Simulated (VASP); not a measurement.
# Ta3N5: GW quasiparticle gap, part 4 of 5

How does the gap of Ta3N5 change from the starting functional to GW? The cell has space group Cmcm. The start is a cell from a database of measured crystal structures.

VASP 6.6.1, plane waves and PAW; the level of theory is named at each step.

So far, quasiparticle gap on the mesh (eV): step 4 (evGW0) 2.24. Also gap on the k-mesh (eV): step 3 (empty bands) 1.59.

## (5) QPGW0

This step: QPGW0 on r2SCAN; plane waves and PAW (Ta_sv_GW, N_GW) (VASP 6.6.1).

Here the orbitals are updated too, by diagonalising a Hermitian self-energy in the bands up to NBANDSGW.

INCAR

```
SYSTEM = Ta3N5
PREC = Accurate
ENCUT = 450
ISMEAR = 0
SIGMA = 0.01
LREAL = .FALSE.
METAGGA = R2SCAN
LASPH = .TRUE.
NBANDS = 768
ALGO = QPGW0
NELMGW = 4
ENCUTGW = 140
NOMEGA = 48
PRECFOCK = Fast
NBANDSGW = 80
LWAVE = .FALSE.
LCHARG = .FALSE.
```

POSCAR

```
Ta3N5
1.0
    1.9431000000     -5.1059000000      0.0000000000
    1.9431000000      5.1059000000      0.0000000000
    0.0000000000      0.0000000000     10.2624000000
Ta N
6 10
Direct
    0.8029000000      0.1971000000      0.2500000000
    0.1971000000      0.8029000000      0.7500000000
    0.8654500000      0.1345500000      0.5590600000
    0.1345500000      0.8654500000      0.0590600000
    0.1345500000      0.8654500000      0.4409400000
    0.8654500000      0.1345500000      0.9409400000
    0.2367800000      0.7632200000      0.2500000000
    0.7632200000      0.2367800000      0.7500000000
    0.9529900000      0.0470100000      0.1194900000
    0.0470100000      0.9529900000      0.6194900000
    0.0470100000      0.9529900000      0.8805100000
    0.9529900000      0.0470100000      0.3805100000
    0.6913800000      0.3086200000      0.0737800000
    0.3086200000      0.6913800000      0.5737800000
    0.3086200000      0.6913800000      0.9262200000
    0.6913800000      0.3086200000      0.4262200000
```

KPOINTS

```
Automatic mesh
0
Gamma
4 4 1
0 0 0
```

Potentials, in the order of the species: Ta_sv_GW and N_GW (PBE family, release 64).

Started as:

```bash
> mpirun -np 16 vasp_std
```

What it wrote:

```text
[banner, memory and clock lines left out]
running   16 mpi-ranks, on    1 nodes
 distrk:  each k-point on   16 cores,    1 groups
 distr:  one band on    1 cores,   16 groups

 POSCAR found type information on POSCAR TaN
 POSCAR found :  2 types and      16 ions
 [... a notice as in an earlier step ...]

 [... a notice as in an earlier step ...]

 [... a notice as in an earlier step ...]

 LDA part: xc-table for (None), standard interpolation
 found WAVECAR, reading the header
 POSCAR, INCAR and KPOINTS ok, starting setup
 FFT: planning ... GRIDC
 FFT: planning ... GRID_SOFT
 FFT: planning ... GRID
 reading WAVECAR
 the WAVECAR file was read successfully
 initial charge from wavefunction
 available memory per node:     34.91 GB, setting MAXMEM to     35748

 The Fermi energy was updated, please check that it is located mid-gap
 values below the HOMO (VB) or above the LUMO (CB) will cause erroneous energies
 E-fermi :   7.1169

 calculate exact exchange contribution
 the WAVEDER file was read successfully
 [... a notice as in an earlier step ...]

energies w=
    0.000    0.000    1.053    0.000    2.101    0.000    3.140    0.000
    4.168    0.000    5.181    0.000    6.177    0.000    7.155    0.000
    8.114    0.000    9.056    0.000    9.981    0.000   10.890    0.000
   11.787    0.000   12.673    0.000   13.552    0.000   14.426    0.000
   15.299    0.000   16.175    0.000   17.057    0.000   17.950    0.000
   18.858    0.000   19.786    0.000   20.741    0.000   21.727    0.000
   22.753    0.000   23.828    0.000   24.959    0.000   26.159    0.000
   27.440    0.000   28.819    0.000   30.317    0.000   31.954    0.000
   33.763    0.000   35.782    0.000   38.058    0.000   40.656    0.000
   43.659    0.000   47.184    0.000   51.392    0.000   56.513    0.000
   62.893    0.000   71.068    0.000   81.919    0.000   97.008    0.000
  119.380    0.000  155.873    0.000  225.738    0.000  412.100    0.000
 responsefunction array rank=     800
 LDA part: xc-table for (None), standard interpolation

 min. memory requirement per mpi rank    910.9 MB, per node  14575.2 MB

 allocating   3 responsefunctions rank=   800
 shmem allocating  48 responsefunctions rank=   800
 response function shared by NCSHMEM nodes    1
 Doing            3  frequencies on each core in blocks of           48
NQ=   1    0.0000    0.0000    0.0000,
|.........|.........|.........|.........|.........|.........|.........|.........
 performed       2301000 updates of chi_q(r,r)
[... 3 lines left out ...]
 performed       5708000 updates of chi_q(r,r)
 total number of BLAS operations      27128.43 Gflops
NQ=   3    0.5000   -0.0000    0.0000,
|.........|.........|.........|.........|.........|.........|.........|.........
 performed       8378000 updates of chi_q(r,r)
 total number of BLAS operations      39861.47 Gflops
NQ=   4    0.2500    0.2500    0.0000,
|.........|.........|.........|.........|.........|.........|.........|.........
 performed      11171000 updates of chi_q(r,r)
 total number of BLAS operations      52905.78 Gflops
NQ=   5    0.5000    0.2500    0.0000,
|.........|.........|.........|.........|.........|.........|.........|.........
 performed      14578000 updates of chi_q(r,r)
 total number of BLAS operations      68819.07 Gflops
NQ=   6   -0.2500    0.2500    0.0000,
|.........|.........|.........|.........|.........|.........|.........|.........
 performed      17494000 updates of chi_q(r,r)
 total number of BLAS operations      82294.95 Gflops
NQ=   7    0.5000    0.5000    0.0000,
|.........|.........|.........|.........|.........|.........|.........|.........
 performed      19795000 updates of chi_q(r,r)
 total number of BLAS operations      92875.90 Gflops
 resolving degeneracies of screened two electron integrals

 calculate QP shifts <psi_nk| G(iteration)W_0 |psi_nk>: iteration 1

 QP shifts <psi_nk| G(iteration)W_0 |psi_nk>: iteration 1
 NQ=           1  operations           8
 NQ=           2  operations           2
 NQ=           3  operations           4
 NQ=           4  operations           4
 NQ=           5  operations           2
 NQ=           6  operations           4
 NQ=           7  operations           8
 allocating   3 responsefunctions rank=   800
 shmem allocating  48 responsefunctions rank=   800
 response function shared by NCSHMEM nodes    1
 Doing            3  frequencies on each core in blocks of           48
NQ=   1    0.0000    0.0000    0.0000,
|.........|.........|.........|.........|.........|.........|.........|.........
 performed       2301000 updates of chi_q(r,r)
 total number of BLAS operations      11464.11 Gflops
NQ=   2    0.2500   -0.0000    0.0000,
|.........|.........|.........|.........|.........|.........|.........|.........
 performed       5708000 updates of chi_q(r,r)
 total number of BLAS operations      27128.43 Gflops
NQ=   3    0.5000   -0.0000    0.0000,
|.........|.........|.........|.........|.........|.........|.........|.........
 performed       8378000 updates of chi_q(r,r)
 total number of BLAS operations      39861.47 Gflops
NQ=   4    0.2500    0.2500    0.0000,
|.........|.........|.........|.........|.........|.........|.........|.........
 performed      11171000 updates of chi_q(r,r)
 total number of BLAS operations      52905.78 Gflops
NQ=   5    0.5000    0.2500    0.0000,
|.........|.........|.........|.........|.........|.........|.........|.........
 performed      14578000 updates of chi_q(r,r)
 total number of BLAS operations      68819.07 Gflops
NQ=   6   -0.2500    0.2500    0.0000,
|.........|.........|.........|.........|.........|.........|.........|.........
 performed      17494000 updates of chi_q(r,r)
 total number of BLAS operations      82294.95 Gflops
NQ=   7    0.5000    0.5000    0.0000,
|.........|.........|.........|.........|.........|.........|.........|.........
 performed      19795000 updates of chi_q(r,r)
 total number of BLAS operations      92875.90 Gflops
 resolving degeneracies of screened two electron integrals

 QP shifts <psi_nk| G(iteration)W_0 |psi_nk>: iteration 2
 NQ=           1  operations           8
 NQ=           2  operations           2
 NQ=           3  operations           4
 NQ=           4  operations           4
 NQ=           5  operations           2
 NQ=           6  operations           4
 NQ=           7  operations           8
 allocating   3 responsefunctions rank=   800
 shmem allocating  48 responsefunctions rank=   800
 response function shared by NCSHMEM nodes    1
 Doing            3  frequencies on each core in blocks of           48
NQ=   1    0.0000    0.0000    0.0000,
|.........|.........|.........|.........|.........|.........|.........|.........
 performed       2301000 updates of chi_q(r,r)
 total number of BLAS operations      11464.11 Gflops
NQ=   2    0.2500   -0.0000    0.0000,
|.........|.........|.........|.........|.........|.........|.........|.........
 performed       5708000 updates of chi_q(r,r)
 total number of BLAS operations      27128.43 Gflops
NQ=   3    0.5000   -0.0000    0.0000,
|.........|.........|.........|.........|.........|.........|.........|.........
 performed       8378000 updates of chi_q(r,r)
 total number of BLAS operations      39861.47 Gflops
NQ=   4    0.2500    0.2500    0.0000,
|.........|.........|.........|.........|.........|.........|.........|.........
 performed      11171000 updates of chi_q(r,r)
 total number of BLAS operations      52905.78 Gflops
NQ=   5    0.5000    0.2500    0.0000,
|.........|.........|.........|.........|.........|.........|.........|.........
 performed      14578000 updates of chi_q(r,r)
 total number of BLAS operations      68819.07 Gflops
NQ=   6   -0.2500    0.2500    0.0000,
|.........|.........|.........|.........|.........|.........|.........|.........
 performed      17494000 updates of chi_q(r,r)
 total number of BLAS operations      82294.95 Gflops
NQ=   7    0.5000    0.5000    0.0000,
|.........|.........|.........|.........|.........|.........|.........|.........
 performed      19795000 updates of chi_q(r,r)
 total number of BLAS operations      92875.90 Gflops
 resolving degeneracies of screened two electron integrals

 QP shifts <psi_nk| G(iteration)W_0 |psi_nk>: iteration 3
 NQ=           1  operations           8
 NQ=           2  operations           2
 NQ=           3  operations           4
 NQ=           4  operations           4
 NQ=           5  operations           2
 NQ=           6  operations           4
 NQ=           7  operations           8
 allocating   3 responsefunctions rank=   800
 shmem allocating  48 responsefunctions rank=   800
 response function shared by NCSHMEM nodes    1
 Doing            3  frequencies on each core in blocks of           48
NQ=   1    0.0000    0.0000    0.0000,
|.........|.........|.........|.........|.........|.........|.........|.........
 performed       2301000 updates of chi_q(r,r)
 total number of BLAS operations      11464.11 Gflops
NQ=   2    0.2500   -0.0000    0.0000,
|.........|.........|.........|.........|.........|.........|.........|.........
 performed       5708000 updates of chi_q(r,r)
 total number of BLAS operations      27128.43 Gflops
NQ=   3    0.5000   -0.0000    0.0000,
|.........|.........|.........|.........|.........|.........|.........|.........
 performed       8378000 updates of chi_q(r,r)
 total number of BLAS operations      39861.47 Gflops
NQ=   4    0.2500    0.2500    0.0000,
|.........|.........|.........|.........|.........|.........|.........|.........
 performed      11171000 updates of chi_q(r,r)
 total number of BLAS operations      52905.78 Gflops
NQ=   5    0.5000    0.2500    0.0000,
|.........|.........|.........|.........|.........|.........|.........|.........
 performed      14578000 updates of chi_q(r,r)
 total number of BLAS operations      68819.07 Gflops
NQ=   6   -0.2500    0.2500    0.0000,
|.........|.........|.........|.........|.........|.........|.........|.........
 performed      17494000 updates of chi_q(r,r)
 total number of BLAS operations      82294.95 Gflops
NQ=   7    0.5000    0.5000    0.0000,
|.........|.........|.........|.........|.........|.........|.........|.........
 performed      19795000 updates of chi_q(r,r)
 total number of BLAS operations      92875.90 Gflops
 resolving degeneracies of screened two electron integrals

 QP shifts <psi_nk| G(iteration)W_0 |psi_nk>: iteration 4
 NQ=           1  operations           8
 NQ=           2  operations           2
 NQ=           3  operations           4
 NQ=           4  operations           4
 NQ=           5  operations           2
 NQ=           6  operations           4
 NQ=           7  operations           8
 entering main loop
```

Elapsed: 70 min, on 16 MPI ranks of Intel Xeon Platinum 8259CL at 2.50GHz (Skylake/Cascade Lake), shared host; peak memory 17 GiB.

Parts of OUTCAR (step 5):

```text
   NELECT =     128.0000    total number of electrons

 E-fermi :   7.1169

 QP shifts <psi_nk| G(iteration)W_0 |psi_nk>: iteration 1
 k-point   1 :       0.0000    0.0000    0.0000
  band No. DFT-energies  QP-energies  QP-e(diag)   sigma(DFT)    Z            occupation
    ...
     61       5.4921       5.4393       5.4305       5.4116       0.7659       2.0000
     62       5.7879       5.7470       5.7442       5.7311       0.7677       2.0000
     63       6.0297       6.0623       6.0508       6.0570       0.7730       2.0000
     64       6.3240       6.2712       6.2678       6.2510       0.7694       2.0000
     65       8.1435       8.6713       8.6712       8.8097       0.7921       0.0000
     66       8.4364       8.9886       8.9877       9.1341       0.7903       0.0000
     67       8.8229       9.3978       9.4030       9.5575       0.7897       0.0000
     68       9.1623       9.7464       9.7463       9.9067       0.7846       0.0000
    ...

 k-point   2 :       0.2500   -0.0000    0.0000
  band No. DFT-energies  QP-energies  QP-e(diag)   sigma(DFT)    Z            occupation
    ...
     61       5.4059       5.3435       5.3404       5.3206       0.7677       2.0000
     62       5.5724       5.4877       5.4848       5.4583       0.7673       2.0000
     63       5.7103       5.6865       5.6829       5.6747       0.7688       2.0000
     64       6.2323       6.2197       6.2155       6.2105       0.7691       2.0000
     65       8.6482       9.2180       9.2181       9.3683       0.7914       0.0000
     66       9.2519       9.8354       9.8353       9.9950       0.7851       0.0000
     67       9.3965       9.9607       9.9607      10.1094       0.7915       0.0000
     68       9.5798      10.2145      10.2204      10.3963       0.7846       0.0000
    ...

 QP shifts <psi_nk| G(iteration)W_0 |psi_nk>: iteration 2
 k-point   1 :       0.0000    0.0000    0.0000
  band No. DFT-energies  QP-energies  QP-e(diag)   sigma(DFT)    Z            occupation
    ...
     61       5.4393       5.4065       5.4039       5.3932       0.7680       2.0000
     62       5.7470       5.7243       5.7226       5.7153       0.7703       2.0000
     63       6.0623       6.0365       6.0324       6.0238       0.7747       2.0000
     64       6.2712       6.2422       6.2411       6.2321       0.7713       2.0000
     65       8.6713       8.7423       8.7421       8.7606       0.7934       0.0000
     66       8.9886       9.0606       9.0601       9.0789       0.7914       0.0000
     67       9.3978       9.4710       9.4706       9.4897       0.7919       0.0000
     68       9.7464       9.8313       9.8311       9.8543       0.7854       0.0000
    ...

 QP shifts <psi_nk| G(iteration)W_0 |psi_nk>: iteration 3
 k-point   1 :       0.0000    0.0000    0.0000
  band No. DFT-energies  QP-energies  QP-e(diag)   sigma(DFT)    Z            occupation
    ...
     61       5.4065       5.3833       5.3811       5.3735       0.7694       2.0000
     62       5.7243       5.7046       5.7027       5.6963       0.7705       2.0000
     63       6.0365       6.0113       6.0074       5.9990       0.7751       2.0000
     64       6.2422       6.2195       6.2185       6.2114       0.7714       2.0000
     65       8.7423       8.7532       8.7530       8.7557       0.7936       0.0000
     66       9.0606       9.0710       9.0703       9.0729       0.7916       0.0000
     67       9.4710       9.4833       9.4824       9.4854       0.7924       0.0000
     68       9.8313       9.8483       9.8480       9.8526       0.7852       0.0000
    ...

 QP shifts <psi_nk| G(iteration)W_0 |psi_nk>: iteration 4
 k-point   1 :       0.0000    0.0000    0.0000
  band No. DFT-energies  QP-energies  QP-e(diag)   sigma(DFT)    Z            occupation
    ...
     61       5.3833       5.3711       5.3689       5.3646       0.7694       2.0000
     62       5.7046       5.6927       5.6907       5.6866       0.7706       2.0000
     63       6.0113       5.9966       5.9928       5.9874       0.7751       2.0000
     64       6.2195       6.2069       6.2058       6.2018       0.7714       2.0000
     65       8.7532       8.7542       8.7540       8.7543       0.7937       0.0000
     66       9.0710       9.0718       9.0712       9.0712       0.7916       0.0000
     67       9.4833       9.4866       9.4857       9.4863       0.7924       0.0000
     68       9.8483       9.8524       9.8521       9.8532       0.7852       0.0000
    ...

[... 16 parts as in an earlier step ...]

[... 24 further parts left out ...]
```

This step gave:

```
quasiparticle gap on the mesh                 : 2.286 eV
smallest direct quasiparticle gap on the mesh : 2.532 eV
```

QP gap by iteration, by row:

| iteration | gap (eV) | direct gap (eV) |
| --- | --- | --- |
| 1 | 2.133 | 2.376 |
| 2 | 2.232 | 2.48 |
| 3 | 2.269 | 2.517 |
| 4 | 2.286 | 2.532 |

GW takes the gap from 1.586 to 2.286 eV. That is +44 meV against evGW0 on r2SCAN. The last pass still moved it by +16 meV. The mesh misses a band edge: at the starting level the path gave a gap 0.04 eV smaller. Spin-orbit coupling is left out. The value holds for 768 bands, ENCUTGW = 140 eV and this mesh, and isn't shown to be converged in them. VASP warns that the automatic setting of its frequency mesh failed and advises more k points, so the value is in doubt.

## Going back to the frequency grid

The main run discussed here is shown in an earlier part, not in this one.

The log of the run of evGW0 on r2SCAN for Ta3N5 with 768 bands and a gap of 2.242 eV flags a fault:

```text
 -----------------------------------------------------------------------------
|                                                                             |
|           W    W    AA    RRRRR   N    N  II  N    N   GGGG   !!!           |
|           W    W   A  A   R    R  NN   N  II  NN   N  G    G  !!!           |
|           W    W  A    A  R    R  N N  N  II  N N  N  G       !!!           |
|           W WW W  AAAAAA  RRRRR   N  N N  II  N  N N  G  GGG   !            |
|           WW  WW  A    A  R   R   N   NN  II  N   NN  G    G                |
|           W    W  A    A  R    R  N    N  II  N    N   GGGG   !!!           |
|                                                                             |
|     Automatic setting of frequency mesh for GW failed. Frequency mesh       |
|     properly not suitable for determining QP energies. Consider             |
|     increasing number of kpoints.                                           |
|                                                                             |
 -----------------------------------------------------------------------------
```

The input set NOMEGA = 48 and nothing else about the grid, which reaches 412 eV with a spacing of 0.91 eV near 10 eV. Its first step, 1.05 eV, is too large beside a starting gap of 1.59 eV. The warning suggests more k points, but the grid itself can be refined on the same mesh. Unless CSHIFT is set, fewer frequencies also mean a wider broadening of the response, and a wide broadening shifts the quasiparticle levels.

The rerun takes more frequencies, sets the end of the grid's dense part (OMEGAMAX), and fixes CSHIFT so that grid and broadening can be tested one at a time. After a fresh ground state and empty bands, the GW step runs with these changes:

```diff
-NOMEGA = 48
+NOMEGA = 384
+MAXMEM = 1400
+OMEGAMAX = 30
+CSHIFT = 0.2
```

MAXMEM only caps each rank's memory. Started by `mpirun -np 32 vasp_std`, it gives these band edges in OUTCAR:

```text
 k-point   1 :       0.0000    0.0000    0.0000
  band No. old QP-enery  QP-energies   sigma(KS)   T+V_ion+V_H  V^pw_x(r,r')   Z            occupation Imag(sigma)
    ...
     64       6.3697       6.3707     -17.5947      23.9656     -20.3109       0.7583       2.0000       0.0357
    ...
 k-point   7 :       0.5000    0.5000    0.0000
  band No. old QP-enery  QP-energies   sigma(KS)   T+V_ion+V_H  V^pw_x(r,r')   Z            occupation Imag(sigma)
    ...
     65       8.3694       8.3720     -13.8594      22.2321      -9.2561       0.7841       0.0000      -0.0431
```

The series that tests it:

| run | NOMEGA | OMEGAMAX (eV) | CSHIFT (eV) | spacing near 10 eV (eV) | grid warning | gap (eV) | wall time |
| --- | --- | --- | --- | --- | --- | --- | --- |
| first run | 48 | default | default | 0.91 | yes | 2.242 | 30 min |
| the same again | 48 | default | default | 0.91 | yes | 2.243 | 23 min |
| test | 192 | 30 | 0.4 | 0.31 | no | 2.023 | 41 min |
| test | 192 | 30 | 0.2 | 0.31 | no | 2.001 | 53 min |
| rerun | 384 | 30 | 0.2 | 0.15 | no | 2.001 | 54 min |

Doubling the grid from 192 to 384 points moves the gap by under 1 meV, and the warning is gone. Halving the broadening from 0.4 to 0.2 eV moves it by 22 meV. So the frequency integration is now good to about 0.02 eV. The first run was on 16 MPI ranks of Intel Xeon Platinum 8259CL at 2.50GHz (Skylake/Cascade Lake), shared host. The new runs used another build of VASP 6.6.1, on 32 MPI ranks of AMD EPYC (Zen 4) in a virtual machine, shared host.

These two GW runs were repeated in this way:

| run | first gap (eV) | rerun (eV) | change (eV) | direct gap (eV) | NOMEGA | last doubling (eV) | wall time, on various hosts |
| --- | --- | --- | --- | --- | --- | --- | --- |
| evGW0 on r2SCAN | 2.242 | 2.001 | -0.240 | 2.486 → 2.247 | 48 → 384 | 0.000 | 30 min (16 ranks) → 54 min (32 ranks) |
| QPGW0 on r2SCAN (step 5) | 2.286 | 2.076 | -0.210 | 2.532 → 2.321 | 48 → 384 | +0.002 | 70 min (16 ranks) → 85 min (16 ranks) |

The gaps move by -0.240 to -0.210 eV. The reruns' values replace the first ones, but for the doubts below. Any other number above that rests on the quasiparticle levels is still that of the coarse grid. Convergence in the bands, the response cutoff and the k mesh is a separate matter, which this test doesn't settle.

- QPGW0 on r2SCAN (step 5). Iterated levels are sensitive to grid and broadening: over the finer runs of its series the gap ranges from 2.07 to 2.09 eV and the direct gap from 2.32 to 2.34 eV, so the rerun's is at least that uncertain. The last of its 4 passes still moves the gap by 0.03 eV, so it hasn't reached self-consistency.

[end of part 4 of 5]

[Lines on the potential files, build, host, timing and source positions are cut from VASP's logs without a mark.]

[Logs are printed without paths, hosts, clocks, repeated set-up lines and the standing remarks that a program may print on its own settings, such as how far it seeks lower states.]

[Hosts, paths, dates, database ids (printed as entryN), source tags and the programs' standing remarks are cut or masked in the printed files.]

[Pressures printed for these runs are not shown converged in the cutoff: they can be off by several GPa and have the wrong sign.]
